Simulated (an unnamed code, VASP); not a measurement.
# Ta2O5 in two plane-wave programs

Wanted: the spread between two codes on one cell, functional and k mesh. The cell is taken from a series of runs on this material, whose earlier steps may have relaxed, scaled, displaced or heated it; both programs get it as it stands.

Method: plane waves, with VASP 6.6.1 beside it; G0W0 gap at LDA, in the unnamed code.

## Step 1: The structure

It takes space group P2/m (No. 10, monoclinic). Conventional cell: a = 3.784 Å, b = 3.805 Å, c = 6.770 Å, α = 90.00°, β = 105.35°, γ = 90.00°. Nearest to Ta lie 6 O at 1.90 to 2.20 Å. Nearest to O lie 2 Ta at 1.90 Å. Nearest to O lie 3 Ta at 1.95 to 2.20 Å. Nearest to O lie 2 Ta at 1.90 Å. Farther neighbours and most contacts between anions are not listed.

Coordinates:

```xyz
7
Lattice="3.7838 0.0000 0.0000 0.0000 3.8048 0.0000 -1.7917 0.0000 6.5290" Properties=species:S:1:pos:R:3 pbc="T T T"
Ta    1.0297    0.0000    5.1614
Ta    0.9625    0.0000    1.3675
O     1.1027    1.9024    5.2207
O     0.8894    1.9024    1.3082
O    -0.8409    0.0000    5.6985
O     2.8330    0.0000    0.8304
O     0.9961    0.0000    3.2645
```

## Step 2: VASP: G0W0 gap, LDA

Quasiparticle shifts depend on high empty states and on the cores, so they are the hardest test of two PAW sets.

Lines of VASP's logs that name or quote its potential files are left out.

The run reads the wave functions of an earlier VASP run, which isn't shown here.

Input file INCAR:

```
SYSTEM = Ta2O5
PREC = Accurate
ENCUT = 440
ISMEAR = 0
SIGMA = 0.01
LREAL = .FALSE.
GGA = CA
NBANDS = 392
LASPH = .TRUE.
ALGO = EVGW0
NELMGW = 1
ENCUTGW = 140
NOMEGA = 64
PRECFOCK = Fast
NBANDSGW = 40
LWAVE = .FALSE.
LCHARG = .FALSE.
```

Input file POSCAR:

```
Ta2O5
1.0
    3.7837868937      0.0000000000      0.0000000000
    0.0000000000      3.8047750138      0.0000000000
   -1.7916580123      0.0000000000      6.5289594201
Ta O
2 5
Direct
    0.6464567283      0.0000000000      0.7905432933
    0.3535432717      0.0000000000      0.2094567067
    0.6700713333      0.5000000000      0.7996270252
    0.3299286667      0.5000000000      0.2003729748
    0.1910457062      0.0000000000      0.8728085138
    0.8089542938      0.0000000000      0.1271914862
    0.5000000000      0.0000000000      0.5000000000
```

Input file KPOINTS:

```
Automatic mesh
0
Gamma
4 4 2
0 0 0
```

PAW data sets: Ta_sv_GW and O_GW (LDA family, release 64).

Launch:

```sh
mpirun -np 8 vasp_std
```

Numbers of over 12 decimals in the logs are rounded to 6 here.

What it wrote:

```text
[banner, memory and clock lines left out]
running    8 mpi-ranks, on    1 nodes
 distrk:  each k-point on    8 cores,    1 groups
 distr:  one band on    1 cores,    8 groups

 POSCAR found type information on POSCAR TaO
 POSCAR found :  2 types and       7 ions
|                                                                             |
|           W    W    AA    RRRRR   N    N  II  N    N   GGGG   !!!           |
|           W    W   A  A   R    R  NN   N  II  NN   N  G    G  !!!           |
|           W    W  A    A  R    R  N N  N  II  N N  N  G       !!!           |
|           W WW W  AAAAAA  RRRRR   N  N N  II  N  N N  G  GGG   !            |
|           WW  WW  A    A  R   R   N   NN  II  N   NN  G    G                |
|           W    W  A    A  R    R  N    N  II  N    N   GGGG   !!!           |
|                                                                             |
|     For optimal performance we recommend to set                             |
|       NCORE = 2 up to number-of-cores-per-socket                            |
|     NCORE specifies how many cores store one orbital (NPAR=cpu/NCORE).      |
|     This setting can greatly improve the performance of VASP for DFT.       |
|     The default, NCORE=1 might be grossly inefficient on modern             |
|     multi-core architectures or massively parallel machines. Do your [...]  |
|     Unfortunately you need to use the default for GW and RPA                |
|     calculations (for HF NCORE is supported but not extensively tested      |
|     yet).                                                                   |
|                                                                             |

|                                                                             |
|           W    W    AA    RRRRR   N    N  II  N    N   GGGG   !!!           |
|           W    W   A  A   R    R  NN   N  II  NN   N  G    G  !!!           |
|           W    W  A    A  R    R  N N  N  II  N N  N  G       !!!           |
|           W WW W  AAAAAA  RRRRR   N  N N  II  N  N N  G  GGG   !            |
|           WW  WW  A    A  R   R   N   NN  II  N   NN  G    G                |
|           W    W  A    A  R    R  N    N  II  N    N   GGGG   !!!           |
|                                                                             |
|     The default for ENCUTGWSOFT is different in this version of VASP.       |
|     please manually set ENCUTGWSOFT =140 in the INCAR file.                 |
|                                                                             |

 LDA part: xc-table for (Slater(with rela. corr.)+CA(PZ))
 , standard interpolation
 found WAVECAR, reading the header
 POSCAR, INCAR and KPOINTS ok, starting setup
 FFT: planning ... GRIDC
 FFT: planning ... GRID_SOFT
 FFT: planning ... GRID
 reading WAVECAR
 the WAVECAR file was read successfully
 initial charge from wavefunction

 The Fermi energy was updated, please check that it is located mid-gap
 values below the HOMO (VB) or above the LUMO (CB) will cause erroneous energies
 E-fermi :   3.9733

 calculate exact exchange contribution
 the WAVEDER file was read successfully
energies w=
    0.000    0.000    0.968    0.000    1.934    0.000    2.896    0.000
    3.852    0.000    4.800    0.000    5.738    0.000    6.667    0.000
    7.584    0.000    8.489    0.000    9.382    0.000   10.263    0.000
   11.133    0.000   11.990    0.000   12.837    0.000   13.674    0.000
   14.502    0.000   15.323    0.000   16.137    0.000   16.945    0.000
   17.750    0.000   18.553    0.000   19.356    0.000   20.159    0.000
   20.966    0.000   21.778    0.000   22.597    0.000   23.425    0.000
   24.264    0.000   25.118    0.000   25.988    0.000   26.878    0.000
   27.791    0.000   28.730    0.000   29.700    0.000   30.704    0.000
   31.747    0.000   32.835    0.000   33.973    0.000   35.169    0.000
   36.431    0.000   37.767    0.000   39.189    0.000   40.708    0.000
   42.340    0.000   44.101    0.000   46.012    0.000   48.098    0.000
   50.388    0.000   52.920    0.000   55.739    0.000   58.901    0.000
   62.480    0.000   66.568    0.000   71.288    0.000   76.804    0.000
   83.338    0.000   91.203    0.000  100.852    0.000  112.966    0.000
  128.617    0.000  149.596    0.000  179.141    0.000  223.764    0.000
 responsefunction array rank=     368
 LDA part: xc-table for (Slater(with rela. corr.)+CA(PZ))
 , standard interpolation

 allocating   8 responsefunctions rank=   368
 shmem allocating  64 responsefunctions rank=   368
 response function shared by NCSHMEM nodes    1
 Doing            8  frequencies on each core in blocks of           64
NQ=   1    0.0000    0.0000    0.0000,
|.........|.........|.........|.........|.........|.........|.........|.........
 performed       1216000 updates of chi_q(r,r)
 total number of BLAS operations       1296.83 Gflops
NQ=   2    0.2500    0.0000    0.0000,
|.........|.........|.........|.........|.........|.........|.........|.........
 performed       2746000 updates of chi_q(r,r)
 total number of BLAS operations       2883.52 Gflops
NQ=   3    0.5000    0.0000    0.0000,
|.........|.........|.........|.........|.........|.........|.........|.........
 performed       3962000 updates of chi_q(r,r)
 total number of BLAS operations       4117.18 Gflops
NQ=   4    0.0000    0.2500    0.0000,
|.........|.........|.........|.........|.........|.........|.........|.........
 performed       5492000 updates of chi_q(r,r)
 total number of BLAS operations       5677.53 Gflops
NQ=   5    0.2500    0.2500    0.0000,
|.........|.........|.........|.........|.........|.........|.........|.........
 performed       7147000 updates of chi_q(r,r)
 total number of BLAS operations       7375.25 Gflops
NQ=   6    0.5000    0.2500    0.0000,
|.........|.........|.........|.........|.........|.........|.........|.........
 performed       8677000 updates of chi_q(r,r)
 total number of BLAS operations       8892.20 Gflops
NQ=   7    0.0000    0.5000    0.0000,
|.........|.........|.........|.........|.........|.........|.........|.........
 performed       9893000 updates of chi_q(r,r)
 total number of BLAS operations      10153.75 Gflops
NQ=   8    0.2500    0.5000    0.0000,
|.........|.........|.........|.........|.........|.........|.........|.........
 performed      11423000 updates of chi_q(r,r)
 total number of BLAS operations      11636.42 Gflops
NQ=   9    0.5000    0.5000    0.0000,
|.........|.........|.........|.........|.........|.........|.........|.........
 performed      12639000 updates of chi_q(r,r)
 total number of BLAS operations      12788.32 Gflops
NQ=  10    0.0000    0.0000    0.5000,
|.........|.........|.........|.........|.........|.........|.........|.........
 performed      13855000 updates of chi_q(r,r)
 total number of BLAS operations      14049.86 Gflops
NQ=  11    0.2500    0.0000    0.5000,
|.........|.........|.........|.........|.........|.........|.........|.........
 performed      15385000 updates of chi_q(r,r)
 total number of BLAS operations      15592.78 Gflops
NQ=  12    0.5000    0.0000    0.5000,
|.........|.........|.........|.........|.........|.........|.........|.........
 performed      16601000 updates of chi_q(r,r)
 total number of BLAS operations      16758.11 Gflops
NQ=  13    0.0000    0.2500    0.5000,
|.........|.........|.........|.........|.........|.........|.........|.........
 performed      18131000 updates of chi_q(r,r)
 total number of BLAS operations      18275.06 Gflops
NQ=  14    0.2500    0.2500    0.5000,
|.........|.........|.........|.........|.........|.........|.........|.........
 performed      19786000 updates of chi_q(r,r)
 total number of BLAS operations      19897.75 Gflops
NQ=  15    0.5000    0.2500    0.5000,
|.........|.........|.........|.........|.........|.........|.........|.........
 performed      21316000 updates of chi_q(r,r)
 total number of BLAS operations      21431.99 Gflops
NQ=  16    0.0000    0.5000    0.5000,
|.........|.........|.........|.........|.........|.........|.........|.........
 performed      22532000 updates of chi_q(r,r)
 total number of BLAS operations      22693.54 Gflops
NQ=  17    0.2500    0.5000    0.5000,
|.........|.........|.........|.........|.........|.........|.........|.........
 performed      24062000 updates of chi_q(r,r)
 total number of BLAS operations      24210.49 Gflops
NQ=  18    0.5000    0.5000    0.5000,
|.........|.........|.........|.........|.........|.........|.........|.........
 performed      25278000 updates of chi_q(r,r)
 total number of BLAS operations      25389.33 Gflops
 resolving degeneracies of screened two electron integrals

 calculate QP shifts <psi_nk| G(iteration)W_0 |psi_nk>: iteration 1
 entering main loop
```

Parts of OUTCAR (step 2):

```text
ion  position               nearest neighbor table
   1  0.646  0.000  0.791-   7 1.90   3 1.90   3 1.90   5 1.95   5 1.99   6 2.20
   2  0.354  0.000  0.209-   7 1.90   4 1.90   4 1.90   6 1.95   6 1.99   5 2.20
   3  0.670  0.500  0.800-   1 1.90   1 1.90
   4  0.330  0.500  0.200-   2 1.90   2 1.90
   5  0.191  0.000  0.873-   1 1.95   1 1.99   2 2.20
   6  0.809  0.000  0.127-   2 1.95   2 1.99   1 2.20
   7  0.500  0.000  0.500-   1 1.90   2 1.90

  LATTYP: Found a simple monoclinic cell.
 ALAT       =     3.7837868937
 B/A-ratio  =     1.0055468558
 C/A-ratio  =     1.7892996631
 COS(beta)  =    -0.2646338331

 Subroutine GETGRP returns: Found  4 space group operations
 (whereof  4 operations were pure point group operations)

The static configuration has the point symmetry C_2h.

 Found     18 irreducible k-points:

   k-points           NKPTS =     18   k-points in BZ     NKDIM =     32   number of bands    NBANDS=    392

   dimension x,y,z NGX =    28 NGY =   28 NGZ =   48
   dimension x,y,z NGXF=    56 NGYF=   56 NGZF=   96

   ENCUT  =  440.0 eV  32.34 Ry    5.69 a.u.   6.47  6.51 11.58*2*pi/ulx,y,z

   NELECT =      56.0000    total number of electrons

  energy-cutoff  :      440.00
  volume of cell :       93.99
      direct lattice vectors                 reciprocal lattice vectors
     3.783786894  0.000000000  0.000000000     0.264285497  0.000000000  0.072524456
     0.000000000  3.804775014  0.000000000     0.000000000  0.262827630  0.000000000
    -1.791658012  0.000000000  6.528959420     0.000000000  0.000000000  0.153163764

 k-points in reciprocal lattice and weights: Automatic mesh
   0.00000000  0.00000000  0.00000000       0.031
   0.25000000  0.00000000  0.00000000       0.062
   0.50000000  0.00000000  0.00000000       0.031
   0.00000000  0.25000000  0.00000000       0.062
   0.25000000  0.25000000  0.00000000       0.125
   0.50000000  0.25000000  0.00000000       0.062
   0.00000000  0.50000000  0.00000000       0.031
   0.25000000  0.50000000  0.00000000       0.062
   0.50000000  0.50000000  0.00000000       0.031
[...]
0.25000000  0.50000000  0.50000000       0.062
   0.50000000  0.50000000  0.50000000       0.031

 E-fermi :   3.9733

 QP shifts <psi_nk| G(iteration)W_0 |psi_nk>: iteration 1
 for sc-GW calculations column KS-energies equals QP-energies in previous step
 and V_xc(KS)=  KS-energies - (<T + V_ion + V_H > + <T+V_H+V_ion>^1  + <V_x>^1)
 k-point   1 :       0.0000    0.0000    0.0000
  band No.  KS-energies  QP-energies   sigma(KS)   V_xc(KS)     V^pw_x(r,r')   Z            occupation Imag(sigma)
    ...
     25       1.8619       1.3802     -19.5567     -18.8935     -23.8449       0.7263       2.0000       0.3310
     26       1.8928       1.3668     -21.1804     -20.4760     -25.6253       0.7467       2.0000       0.2935
     27       2.1353       1.7082     -20.2351     -19.6528     -24.4402       0.7334       2.0000       0.3036
     28       2.1756       1.6832     -21.3824     -20.7273     -25.7289       0.7517       2.0000       0.2800
     29       5.1586       6.2907     -13.8302     -15.2531      -9.6958       0.7956       0.0000      -0.2163
     30       5.5030       6.6870     -13.8506     -15.3434      -9.4689       0.7931       0.0000      -0.2339
     31       5.6303       6.8219     -13.9482     -15.4548      -9.5875       0.7908       0.0000      -0.2353
     32       7.2675       8.5008     -15.6158     -17.2256     -11.5361       0.7661       0.0000      -0.2683
    ...

 k-point   2 :       0.2500    0.0000    0.0000
  band No.  KS-energies  QP-energies   sigma(KS)   V_xc(KS)     V^pw_x(r,r')   Z            occupation Imag(sigma)
    ...
     25       1.6618       1.0875     -21.3323     -20.5682     -25.7538       0.7516       2.0000       0.2916
     26       1.7964       1.3042     -19.4642     -18.7871     -23.7520       0.7270       2.0000       0.3331
     27       1.9621       1.4379     -21.3339     -20.6367     -25.7040       0.7518       2.0000       0.2842
     28       1.9916       1.5294     -19.8986     -19.2655     -24.1699       0.7301       2.0000       0.3176
     29       5.4073       6.5812     -13.8092     -15.2890      -9.4885       0.7933       0.0000      -0.2292
     30       6.0415       7.2955     -14.0816     -15.6761      -9.5417       0.7864       0.0000      -0.2569
     31       6.2893       7.4751     -14.7646     -16.2803     -10.6680       0.7823       0.0000      -0.2388
     32       6.5016       7.6961     -15.1058     -16.6405     -11.0505       0.7783       0.0000      -0.2435
    ...

 k-point   3 :       0.5000    0.0000    0.0000
  band No.  KS-energies  QP-energies   sigma(KS)   V_xc(KS)     V^pw_x(r,r')   Z            occupation Imag(sigma)
    ...
     25       1.6122       1.0339     -21.2981     -20.5285     -25.7130       0.7514       2.0000       0.2927
     26       1.7414       1.2404     -19.3499     -18.6592     -23.6828       0.7253       2.0000       0.3418
     27       1.8237       1.2597     -21.4595     -20.7082     -25.9504       0.7508       2.0000       0.2916
     28       1.9419       1.4762     -19.8320     -19.1932     -24.1010       0.7289       2.0000       0.3194
     29       5.3098       6.4793     -13.7217     -15.1931      -9.4036       0.7948       0.0000      -0.2272
     30       5.9015       7.1549     -14.1051     -15.6979      -9.6714       0.7869       0.0000      -0.2526
     31       6.9503       8.1775     -15.1486     -16.7417     -10.9180       0.7703       0.0000      -0.2648
     32       7.5835       8.8414     -15.7409     -17.3902     -11.4999       0.7627       0.0000      -0.2883
    ...

 k-point   4 :       0.0000    0.2500    0.0000
  band No.  KS-energies  QP-energies   sigma(KS)   V_xc(KS)     V^pw_x(r,r')   Z            occupation Imag(sigma)
    ...
     25       0.7950       0.2680     -18.5488     -17.8266     -22.8094       0.7296       2.0000       0.3748
     26       1.2973       0.7970     -19.8132     -19.1340     -24.1871       0.7366       2.0000       0.3287
     27       1.3728       0.9061     -19.9269     -19.2949     -24.1656       0.7386       2.0000       0.3163
     28       2.1110       1.6251     -19.9904     -19.3240     -24.4496       0.7292       2.0000       0.3242
     29       6.7983       8.0095     -14.9238     -16.4863     -10.7301       0.7751       0.0000      -0.2578
     30       7.1657       8.4141     -15.3287     -16.9560     -11.0437       0.7672       0.0000      -0.2749
     31       7.2237       8.4838     -15.2516     -16.8938     -10.9022       0.7673       0.0000      -0.2808
     32       7.5230       8.8035     -15.2732     -16.9463     -10.7589       0.7654       0.0000      -0.3082
    ...

[... 4 further parts left out ...]
```

## A fault in the set-up: too few frequencies

VASP gave no warning about it, but the frequency grid of VASP's run of step 2 is coarse. NOMEGA = 64 has to cover frequencies up to 224 eV, and near 10 eV its points are 0.88 eV apart. Unless CSHIFT is set, fewer frequencies also mean a wider broadening of the response, and a wide broadening shifts the quasiparticle levels.

The cure is more frequencies, with the end of the grid's dense part (OMEGAMAX) set by hand. CSHIFT is fixed as well, or the broadening would change with every grid. After a fresh ground state and empty bands, the GW step runs with these changes:

```diff
-NOMEGA = 64
+NOMEGA = 384
+MAXMEM = 1400
+OMEGAMAX = 30
+CSHIFT = 0.2
```

MAXMEM only caps each rank's memory. One finer run alone wouldn't show convergence, so it is part of a series:

| run | NOMEGA | OMEGAMAX (eV) | CSHIFT (eV) | spacing near 10 eV (eV) | gap (eV) |
| --- | --- | --- | --- | --- | --- |
| first run | 64 | default | default | 0.88 | 3.810 |
| the same again | 64 | default | default | 0.88 | 3.810 |
| test | 192 | 30 | 0.4 | 0.30 | 3.702 |
| test | 192 | 30 | 0.2 | 0.30 | 3.689 |
| rerun | 384 | 30 | 0.2 | 0.15 | 3.686 |

Doubling the grid from 192 to 384 points moves the gap by 3 meV. Halving the broadening from 0.4 to 0.2 eV moves it by 13 meV. That leaves about 0.02 eV of doubt from the frequency integration. The first run was on 8 MPI ranks of Intel Xeon 6975P-C (Granite Rapids), shared host. The new runs used another build of VASP 6.6.1, on 8 MPI ranks of AMD EPYC (Zen 3) in a virtual machine, shared host.

The quasiparticle gap on this mesh is 3.69 eV, not 3.81 eV: the first grid put it 0.12 eV (3 %) too high. The smallest direct gap goes from 4.58 to 4.46 eV. Any other number that rests on VASP's first quasiparticle levels is still that of the coarse grid. The reruns keep the bands, response cutoff and k mesh of the first, so they say nothing about convergence in those.

[end of part 1 of 2]

[Lines on the potential files, build, host, timing and source positions are cut from VASP's logs without a mark.]

[Logs are printed without paths, hosts, clocks, repeated set-up lines and the standing remarks that a program may print on its own settings, such as how far it seeks lower states.]

[Hosts, paths, dates, database ids (printed as entryN), source tags and the programs' standing remarks are cut or masked in the printed files.]
